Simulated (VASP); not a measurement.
# MoS2: a GW gap and what it depends on

How far does the GW correction to the gap of MoS2 depend on the settings? The starting structure is a measured crystal structure from the Crystallography Open Database. The atoms were first relaxed with LDA in that cell, in a run that isn't shown, and the relaxed structure is the one below.

Method: GW on LDA orbitals, with plane waves and PAW data sets made for GW, in VASP 6.6.1.

The database entry behind the starting cell differs from later determinations by our own check (about 0.3 % long), so it need not match the best structure at ambient conditions.

## 1. The starting structure

The structure is hexagonal, space group P6_3/mmc (No. 194). The conventional cell has a = 3.169 Å, b = 3.169 Å, c = 12.324 Å, α = 90.00°, β = 90.00°, γ = 120.00°. Nearest to Mo lie 6 S at 2.39 Å. Nearest to S lie 3 Mo at 2.39 Å. Farther neighbours and most contacts between anions are not listed.

## 2. G0W0 (response cutoff 100 eV, 6×6×1 mesh)

It reads the orbitals and their derivatives (WAVECAR and WAVEDER) of a run with the empty bands, which follows a ground-state run; neither is shown.

File INCAR:

```
SYSTEM = MoS2
PREC = Accurate
ENCUT = 370
ISMEAR = 0
SIGMA = 0.01
LREAL = .FALSE.
GGA = CA
NBANDS = 256
LASPH = .TRUE.
ALGO = EVGW0
NELMGW = 1
ENCUTGW = 100
NOMEGA = 40
PRECFOCK = Fast
NBANDSGW = 48
LWAVE = .FALSE.
LCHARG = .FALSE.
```

File POSCAR:

```
MoS2
1.0
    3.1690000000      0.0000000000      0.0000000000
   -1.5845000000      2.7444345046      0.0000000000
    0.0000000000      0.0000000000     12.3240000000
Mo S
2 4
Direct
    0.6666666667      0.3333333333      0.7500000000
    0.3333333333      0.6666666667      0.2500000000
    0.6666666667      0.3333333333      0.3750242501
    0.3333333333      0.6666666667      0.8750242501
    0.6666666667      0.3333333333      0.1249757499
    0.3333333333      0.6666666667      0.6249757499
```

File KPOINTS:

```
Automatic mesh
0
Gamma
6 6 1
0 0 0
```

PAW data sets: Mo_sv_GW and S_GW (LDA family, release 64).

Command:

```bash
$ mpirun -np 16 vasp_std
```

What it wrote:

```text
[banner, memory and clock lines left out]
running   16 mpi-ranks, on    1 nodes
 distrk:  each k-point on   16 cores,    1 groups
 distr:  one band on    1 cores,   16 groups

 POSCAR found type information on POSCAR MoS
 POSCAR found :  2 types and       6 ions
|                                                                             |
|           W    W    AA    RRRRR   N    N  II  N    N   GGGG   !!!           |
|           W    W   A  A   R    R  NN   N  II  NN   N  G    G  !!!           |
|           W    W  A    A  R    R  N N  N  II  N N  N  G       !!!           |
|           W WW W  AAAAAA  RRRRR   N  N N  II  N  N N  G  GGG   !            |
|           WW  WW  A    A  R   R   N   NN  II  N   NN  G    G                |
|           W    W  A    A  R    R  N    N  II  N    N   GGGG   !!!           |
|                                                                             |
|     For optimal performance we recommend to set                             |
|       NCORE = 2 up to number-of-cores-per-socket                            |
|     NCORE specifies how many cores store one orbital (NPAR=cpu/NCORE).      |
|     This setting can greatly improve the performance of VASP for DFT.       |
|     The default, NCORE=1 might be grossly inefficient on modern             |
|     multi-core architectures or massively parallel machines. Do your [...]  |
|     Unfortunately you need to use the default for GW and RPA                |
|     calculations (for HF NCORE is supported but not extensively tested      |
|     yet).                                                                   |
|                                                                             |

|                                                                             |
|           W    W    AA    RRRRR   N    N  II  N    N   GGGG   !!!           |
|           W    W   A  A   R    R  NN   N  II  NN   N  G    G  !!!           |
|           W    W  A    A  R    R  N N  N  II  N N  N  G       !!!           |
|           W WW W  AAAAAA  RRRRR   N  N N  II  N  N N  G  GGG   !            |
|           WW  WW  A    A  R   R   N   NN  II  N   NN  G    G                |
|           W    W  A    A  R    R  N    N  II  N    N   GGGG   !!!           |
|                                                                             |
|     The default for ENCUTGWSOFT is different in this version of VASP.       |
|     please manually set ENCUTGWSOFT =100 in the INCAR file.                 |
|                                                                             |

 LDA part: xc-table for (Slater(with rela. corr.)+CA(PZ))
 , standard interpolation
 found WAVECAR, reading the header
 POSCAR, INCAR and KPOINTS ok, starting setup
 FFT: planning ... GRIDC
 FFT: planning ... GRID_SOFT
 FFT: planning ... GRID
 reading WAVECAR
 the WAVECAR file was read successfully
 initial charge from wavefunction
 available memory per node:     17.75 GB, setting MAXMEM to     18173

 The Fermi energy was updated, please check that it is located mid-gap
 values below the HOMO (VB) or above the LUMO (CB) will cause erroneous energies
 E-fermi :   7.7382

 calculate exact exchange contribution
 the WAVEDER file was read successfully
|                                                                             |
|           W    W    AA    RRRRR   N    N  II  N    N   GGGG   !!!           |
|           W    W   A  A   R    R  NN   N  II  NN   N  G    G  !!!           |
|           W    W  A    A  R    R  N N  N  II  N N  N  G       !!!           |
|           W WW W  AAAAAA  RRRRR   N  N N  II  N  N N  G  GGG   !            |
|           WW  WW  A    A  R   R   N   NN  II  N   NN  G    G                |
|           W    W  A    A  R    R  N    N  II  N    N   GGGG   !!!           |
|                                                                             |
|     Automatic setting of frequency mesh for GW failed. Frequency mesh       |
|     properly not suitable for determining QP energies. Consider             |
|     increasing number of kpoints.                                           |
|                                                                             |

energies w=
    0.000    0.000    1.110    0.000    2.213    0.000    3.304    0.000
    4.377    0.000    5.429    0.000    6.458    0.000    7.463    0.000
    8.447    0.000    9.410    0.000   10.357    0.000   11.290    0.000
   12.215    0.000   13.136    0.000   14.059    0.000   14.990    0.000
   15.935    0.000   16.901    0.000   17.897    0.000   18.932    0.000
   20.016    0.000   21.163    0.000   22.387    0.000   23.707    0.000
   25.148    0.000   26.736    0.000   28.512    0.000   30.522    0.000
   32.833    0.000   35.536    0.000   38.758    0.000   42.683    0.000
   47.589    0.000   53.915    0.000   62.400    0.000   74.375    0.000
   92.526    0.000  123.191    0.000  185.750    0.000  381.904    0.000
 responsefunction array rank=     272
 LDA part: xc-table for (Slater(with rela. corr.)+CA(PZ))
 , standard interpolation

 min. memory requirement per mpi rank    173.9 MB, per node   2782.2 MB

 allocating   3 responsefunctions rank=   272
 shmem allocating  40 responsefunctions rank=   272
 response function shared by NCSHMEM nodes    1
 Doing            3  frequencies on each core in blocks of           40
NQ=   1    0.0000    0.0000    0.0000,
|.........|.........|.........|.........|.........|.........|.........|.........
 performed        602000 updates of chi_q(r,r)
[... 15 lines left out ...]
 performed       4951000 updates of chi_q(r,r)
 total number of BLAS operations       2432.64 Gflops
NQ=   6    0.3333    0.1667    0.0000,
|.........|.........|.........|.........|.........|.........|.........|.........
 performed       6266000 updates of chi_q(r,r)
 total number of BLAS operations       3028.67 Gflops
NQ=   7    0.3333    0.3333    0.0000,
|.........|.........|.........|.........|.........|.........|.........|.........
 performed       6991000 updates of chi_q(r,r)
 total number of BLAS operations       3362.96 Gflops
 resolving degeneracies of screened two electron integrals

 calculate QP shifts <psi_nk| G(iteration)W_0 |psi_nk>: iteration 1
 entering main loop
```

Run time: 85 s. Hardware: 16 MPI ranks of Intel Xeon Platinum 8488C (Sapphire Rapids), shared host; peak memory 3.8 GiB; 22 min of CPU time.

The logs omit lines about the potential files and the build; timing stands in the text.

Parts of OUTCAR (step 2):

```text
ion  position               nearest neighbor table
   1  0.667  0.333  0.750-   4 2.39   6 2.39   4 2.39   6 2.39   4 2.39   6 2.39
   2  0.333  0.667  0.250-   3 2.39   5 2.39   3 2.39   5 2.39   3 2.39   5 2.39
   3  0.667  0.333  0.375-   2 2.39   2 2.39   2 2.39
   4  0.333  0.667  0.875-   1 2.39   1 2.39   1 2.39
   5  0.667  0.333  0.125-   2 2.39   2 2.39   2 2.39
   6  0.333  0.667  0.625-   1 2.39   1 2.39   1 2.39

  LATTYP: Found a hexagonal cell.
 ALAT       =     3.1690000000
 C/A-ratio  =     3.8889239508

 Subroutine GETGRP returns: Found 24 space group operations
 (whereof 12 operations were pure point group operations)

The static configuration has the point symmetry D_3d.
 The point group associated with its full space group is D_6h.

 Found      7 irreducible k-points:

   k-points           NKPTS =      7   k-points in BZ     NKDIM =     36   number of bands    NBANDS=    256

   dimension x,y,z NGX =    20 NGY =   20 NGZ =   80
   dimension x,y,z NGXF=    40 NGYF=   40 NGZF=  160

   ENCUT  =  370.0 eV  27.19 Ry    5.21 a.u.   4.97  4.97 19.33*2*pi/ulx,y,z

   NELECT =      52.0000    total number of electrons

  energy-cutoff  :      370.00
  volume of cell :      107.18
      direct lattice vectors                 reciprocal lattice vectors
     3.169000000  0.000000000  0.000000000     0.315556958  0.182186895  0.000000000
    -1.584500000  2.744434505  0.000000000     0.000000000  0.364373789  0.000000000
     0.000000000  0.000000000 12.324000000     0.000000000  0.000000000  0.081142486

 k-points in reciprocal lattice and weights: Automatic mesh
   0.00000000  0.00000000  0.00000000       0.028
   0.16666667 -0.00000000  0.00000000       0.167
   0.33333333 -0.00000000  0.00000000       0.167
   0.50000000 -0.00000000  0.00000000       0.083
   0.16666667  0.16666667  0.00000000       0.167
   0.33333333  0.16666667  0.00000000       0.333
   0.33333333  0.33333333  0.00000000       0.056

 E-fermi :   7.7382

 QP shifts <psi_nk| G(iteration)W_0 |psi_nk>: iteration 1
 for sc-GW calculations column KS-energies equals QP-energies in previous step
 and V_xc(KS)=  KS-energies - (<T + V_ion + V_H > + <T+V_H+V_ion>^1  + <V_x>^1)
 k-point   1 :       0.0000    0.0000    0.0000
  band No.  KS-energies  QP-energies   sigma(KS)   V_xc(KS)     V^pw_x(r,r')   Z            occupation Imag(sigma)
    ...
     23       5.0009       5.1181     -16.1404     -16.2942     -17.7772       0.7620       2.0000       0.3003
     24       6.1049       5.8781     -14.1921     -13.8958     -16.2102       0.7656       2.0000       0.3084
     25       6.1318       6.2995     -15.1846     -15.4043     -16.2608       0.7633       2.0000       0.2465
     26       7.3258       7.5451     -16.1274     -16.4163     -16.7504       0.7588       2.0000       0.1631
     27       9.3471      10.1875     -14.6532     -15.7511     -10.8581       0.7655       0.0000      -0.3330
     28       9.3471      10.1875     -14.6532     -15.7511     -10.8581       0.7655       0.0000      -0.3330
     29       9.3685      10.2015     -14.5696     -15.6577     -10.7435       0.7656       0.0000      -0.3365
     30       9.3685      10.2015     -14.5696     -15.6577     -10.7435       0.7656       0.0000      -0.3365
    ...

 k-point   2 :       0.1667   -0.0000    0.0000
  band No.  KS-energies  QP-energies   sigma(KS)   V_xc(KS)     V^pw_x(r,r')   Z            occupation Imag(sigma)
    ...
     23       5.1846       5.0036     -14.1891     -13.9531     -16.2099       0.7668       2.0000       0.3281
     24       6.0818       6.2593     -15.5221     -15.7554     -16.6715       0.7609       2.0000       0.2531
     25       6.1557       5.9406     -14.2083     -13.9272     -16.1665       0.7654       2.0000       0.2978
     26       6.5208       6.6902     -15.6723     -15.8951     -16.6574       0.7602       2.0000       0.2187
     27       8.7684       9.5310     -14.3082     -15.3054     -10.6028       0.7647       0.0000      -0.3240
     28       9.0862       9.9860     -14.8718     -16.0420     -10.9268       0.7690       0.0000      -0.3290
     29       9.1599       9.9459     -14.7507     -15.7827     -11.0815       0.7616       0.0000      -0.3410
     30       9.3701      10.1757     -14.9428     -16.0025     -11.1316       0.7602       0.0000      -0.3658
    ...

 k-point   3 :       0.3333   -0.0000    0.0000
  band No.  KS-energies  QP-energies   sigma(KS)   V_xc(KS)     V^pw_x(r,r')   Z            occupation Imag(sigma)
    ...
     23       5.1905       5.1509     -15.2466     -15.1947     -17.2242       0.7616       2.0000       0.3277
     24       5.2828       5.0646     -14.4017     -14.1144     -16.6677       0.7596       2.0000       0.3633
     25       5.4213       5.5222     -14.9565     -15.0882     -16.3283       0.7660       2.0000       0.2941
     26       5.6777       5.8071     -15.3524     -15.5220     -16.6733       0.7630       2.0000       0.2783
     27       8.6440       9.4981     -15.0898     -16.2122     -11.2012       0.7609       0.0000      -0.3364
     28       8.7352       9.6409     -15.8969     -17.0923     -12.0940       0.7577       0.0000      -0.3334
     29       8.8871       9.7953     -15.9884     -17.1888     -12.1347       0.7566       0.0000      -0.3451
     30       9.3794      10.2770     -15.7786     -16.9627     -11.6929       0.7581       0.0000      -0.3924
    ...

 k-point   4 :       0.5000   -0.0000    0.0000
  band No.  KS-energies  QP-energies   sigma(KS)   V_xc(KS)     V^pw_x(r,r')   Z            occupation Imag(sigma)
    ...
     23       5.4756       5.3311     -14.4711     -14.2824     -16.4431       0.7659       2.0000       0.3092
     24       5.6554       5.5343     -14.6679     -14.5098     -16.5913       0.7662       2.0000       0.2992
     25       5.8349       5.7948     -14.2267     -14.1748     -15.5712       0.7728       2.0000       0.2598
     26       5.9647       6.0140     -14.8384     -14.9025     -16.0967       0.7686       2.0000       0.2530
     27       8.7973       9.8352     -17.1387     -18.5184     -13.0643       0.7523       0.0000      -0.3613
     28       8.8432       9.8785     -17.1262     -18.5027     -13.0218       0.7521       0.0000      -0.3667
     29       9.2284      10.2109     -16.4689     -17.7738     -12.1511       0.7529       0.0000      -0.4129
     30       9.4746      10.4797     -16.8824     -18.2184     -12.4813       0.7523       0.0000      -0.4352
    ...

[... 3 further parts left out ...]
```

G0W0 (response cutoff 100 eV, 6×6×1 mesh): the quasiparticle gap on this mesh is 1.364 eV, +0.539 eV from the LDA gap on the same points, with 256 bands.

## 3. G0W0 (response cutoff 160 eV, 6×6×1 mesh)

It reads the orbitals and their derivatives (WAVECAR and WAVEDER) of a run with the empty bands, which follows a ground-state run; neither is shown.

INCAR, as its differences from that of step 2:

```diff
@@ -7,3 +7,3 @@
 GGA = CA
-NBANDS = 256
+NBANDS = 496
 LASPH = .TRUE.
@@ -11,3 +11,3 @@
 NELMGW = 1
-ENCUTGW = 100
+ENCUTGW = 160
 NOMEGA = 40
```

POSCAR is that of step 2.

KPOINTS is that of step 2.

Command:

```bash
$ mpirun -np 16 vasp_std
```

What it wrote:

```text
[banner, memory and clock lines left out]
running   16 mpi-ranks, on    1 nodes
[...]
[... a notice as in an earlier step ...]

|                                                                             |
|           W    W    AA    RRRRR   N    N  II  N    N   GGGG   !!!           |
|           W    W   A  A   R    R  NN   N  II  NN   N  G    G  !!!           |
|           W    W  A    A  R    R  N N  N  II  N N  N  G       !!!           |
|           W WW W  AAAAAA  RRRRR   N  N N  II  N  N N  G  GGG   !            |
|           WW  WW  A    A  R   R   N   NN  II  N   NN  G    G                |
|           W    W  A    A  R    R  N    N  II  N    N   GGGG   !!!           |
|                                                                             |
|     The default for ENCUTGWSOFT is different in this version of VASP.       |
|     please manually set ENCUTGWSOFT =160 in the INCAR file.                 |
|                                                                             |

[...]
total number of BLAS operations       7014.80 Gflops
NQ=   3    0.3333   -0.0000    0.0000,
|.........|.........|.........|.........|.........|.........|.........|.........
 performed       5829000 updates of chi_q(r,r)
 total number of BLAS operations      11412.50 Gflops
NQ=   4    0.5000   -0.0000    0.0000,
|.........|.........|.........|.........|.........|.........|.........|.........
 performed       7518000 updates of chi_q(r,r)
 total number of BLAS operations      14818.21 Gflops
NQ=   5    0.1667    0.1667    0.0000,
|.........|.........|.........|.........|.........|.........|.........|.........
 performed       9826000 updates of chi_q(r,r)
 total number of BLAS operations      19090.65 Gflops
NQ=   6    0.3333    0.1667    0.0000,
|.........|.........|.........|.........|.........|.........|.........|.........
 performed      12420000 updates of chi_q(r,r)
 total number of BLAS operations      24196.01 Gflops
NQ=   7    0.3333    0.3333    0.0000,
|.........|.........|.........|.........|.........|.........|.........|.........
 performed      13871000 updates of chi_q(r,r)
 total number of BLAS operations      26904.46 Gflops
 resolving degeneracies of screened two electron integrals

 calculate QP shifts <psi_nk| G(iteration)W_0 |psi_nk>: iteration 1
 entering main loop
[key lines of the parts left out:]
E-fermi :   7.7382
```

Elapsed: 3 min, on 16 MPI ranks; peak memory 6.5 GiB; 48 min of CPU time.

From OUTCAR (step 3):

```text
 QP shifts <psi_nk| G(iteration)W_0 |psi_nk>: iteration 1
 for sc-GW calculations column KS-energies equals QP-energies in previous step
 and V_xc(KS)=  KS-energies - (<T + V_ion + V_H > + <T+V_H+V_ion>^1  + <V_x>^1)
 k-point   1 :       0.0000    0.0000    0.0000
  band No.  KS-energies  QP-energies   sigma(KS)   V_xc(KS)     V^pw_x(r,r')   Z            occupation Imag(sigma)
    ...
     23       5.0009       4.8661     -16.4715     -16.2942     -17.7772       0.7597       2.0000       0.3017
     24       6.1049       5.6261     -14.5231     -13.8958     -16.2102       0.7632       2.0000       0.3094
     25       6.1318       6.1035     -15.4414     -15.4043     -16.2608       0.7608       2.0000       0.2488
     26       7.3258       7.3053     -16.4435     -16.4163     -16.7504       0.7557       2.0000       0.1657
     27       9.3471       9.9494     -14.9615     -15.7511     -10.8581       0.7627       0.0000      -0.3238
     28       9.3471       9.9494     -14.9615     -15.7511     -10.8581       0.7627       0.0000      -0.3238
     29       9.3685       9.9636     -14.8775     -15.6577     -10.7435       0.7629       0.0000      -0.3275
     30       9.3685       9.9636     -14.8775     -15.6577     -10.7435       0.7629       0.0000      -0.3275
    ...

[... 1 part as in an earlier step ...]

[... 2 further parts left out ...]
[key lines of the parts left out:]
E-fermi :   7.7382
```

G0W0 (response cutoff 160 eV, 6×6×1 mesh): the quasiparticle gap on this mesh is 1.406 eV, +0.581 eV from the LDA gap on the same points, with 496 bands.

## Correction: the frequency grid was too coarse

The log of the run of step 2 holds a warning that should have been acted on:

```text
|     Automatic setting of frequency mesh for GW failed. Frequency mesh       |
|     properly not suitable for determining QP energies. Consider             |
|     increasing number of kpoints.                                           |
```

NOMEGA = 40 has to cover frequencies up to 382 eV, and near 10 eV its points are 0.95 eV apart. Its first step, 1.11 eV, is too large beside a starting gap of 0.82 eV. The warning suggests more k points, but the grid itself can be refined on the same mesh. A coarse grid also brings a wide broadening, because the default CSHIFT goes as OMEGAMAX/NOMEGA, and that shifts the quasiparticle levels.

The cure is more frequencies, with the end of the grid's dense part (OMEGAMAX) set by hand. CSHIFT is fixed as well, or the broadening would change with every grid. After a fresh ground state and empty bands, the GW step runs with these changes:

```diff
-NOMEGA = 40
+NOMEGA = 384
+MAXMEM = 1400
+OMEGAMAX = 30
+CSHIFT = 0.2
```

MAXMEM only caps each rank's memory. Started by `mpirun -np 8 vasp_std`, it gives these band edges in OUTCAR:

```text
 k-point   1 :       0.0000    0.0000    0.0000
  band No.  KS-energies  QP-energies   sigma(KS)   V_xc(KS)     V^pw_x(r,r')   Z            occupation Imag(sigma)
    ...
     26       7.3258       7.5872     -16.0630     -16.4163     -16.7504       0.7396       2.0000       0.0191
    ...
 k-point   5 :       0.1667    0.1667    0.0000
  band No.  KS-energies  QP-energies   sigma(KS)   V_xc(KS)     V^pw_x(r,r')   Z            occupation Imag(sigma)
    ...
     27       8.1505       8.7770     -14.2897     -15.1272     -10.6277       0.7481       0.0000      -0.0371
```

The series that tests it:

| run | NOMEGA | OMEGAMAX (eV) | CSHIFT (eV) | spacing near 10 eV (eV) | grid warning | gap (eV) | wall time |
| --- | --- | --- | --- | --- | --- | --- | --- |
| first run | 40 | default | default | 0.95 | yes | 1.364 | 85 s |
| the same again | 40 | default | default | 0.95 | yes | 1.364 | 3.8 min |
| test | 192 | 30 | 0.4 | 0.31 | no | 1.201 | 4.1 min |
| test | 192 | 30 | 0.2 | 0.31 | no | 1.191 | 4.2 min |
| rerun | 384 | 30 | 0.2 | 0.15 | no | 1.190 | 4.2 min |

Doubling the grid from 192 to 384 points moves the gap by 1 meV, and the warning is gone. Halving the broadening from 0.4 to 0.2 eV moves it by 10 meV. So the frequency integration is now good to about 0.02 eV. The first run was on 16 MPI ranks of Intel Xeon Platinum 8488C (Sapphire Rapids), shared host. The new runs used another build of VASP 6.6.1, on 8 MPI ranks of AMD EPYC (Zen 4) in a virtual machine, shared host.

Each of these GW runs was repeated in this way:

| run | first gap (eV) | rerun (eV) | change (eV) | direct gap (eV) | NOMEGA | last doubling (eV) | wall time, on various hosts |
| --- | --- | --- | --- | --- | --- | --- | --- |
| G0W0 on LDA, 256 bands, ENCUTGW 100 eV (step 2) | 1.364 | 1.190 | -0.174 | 2.189 → 2.024 | 40 → 384 | -0.001 | 85 s (16 ranks) → 4.2 min (8 ranks) |
| G0W0 on LDA, 496 bands, ENCUTGW 160 eV (step 3) | 1.406 | 1.235 | -0.171 | 2.196 → 2.027 | 40 → 384 | +0.002 | 3 min (16 ranks) → 11 min (16 ranks) |

The coarse grids put every gap about 0.17 eV too high. The reruns' values replace them. Differences between these gaps change by up to 0.003 eV. Any other number above that rests on the quasiparticle levels is still that of the coarse grid. Convergence in the bands, the response cutoff and the k mesh is a separate matter, which this test doesn't settle.

[end of part 1 of 2]

[Lines on the potential files, build, host, timing and source positions are cut from VASP's logs without a mark.]

[Logs are printed without paths, hosts, clocks, repeated set-up lines and the standing remarks that a program may print on its own settings, such as how far it seeks lower states.]

[Hosts, paths, dates, database ids (printed as entryN), source tags and the programs' standing remarks are cut or masked in the printed files.]
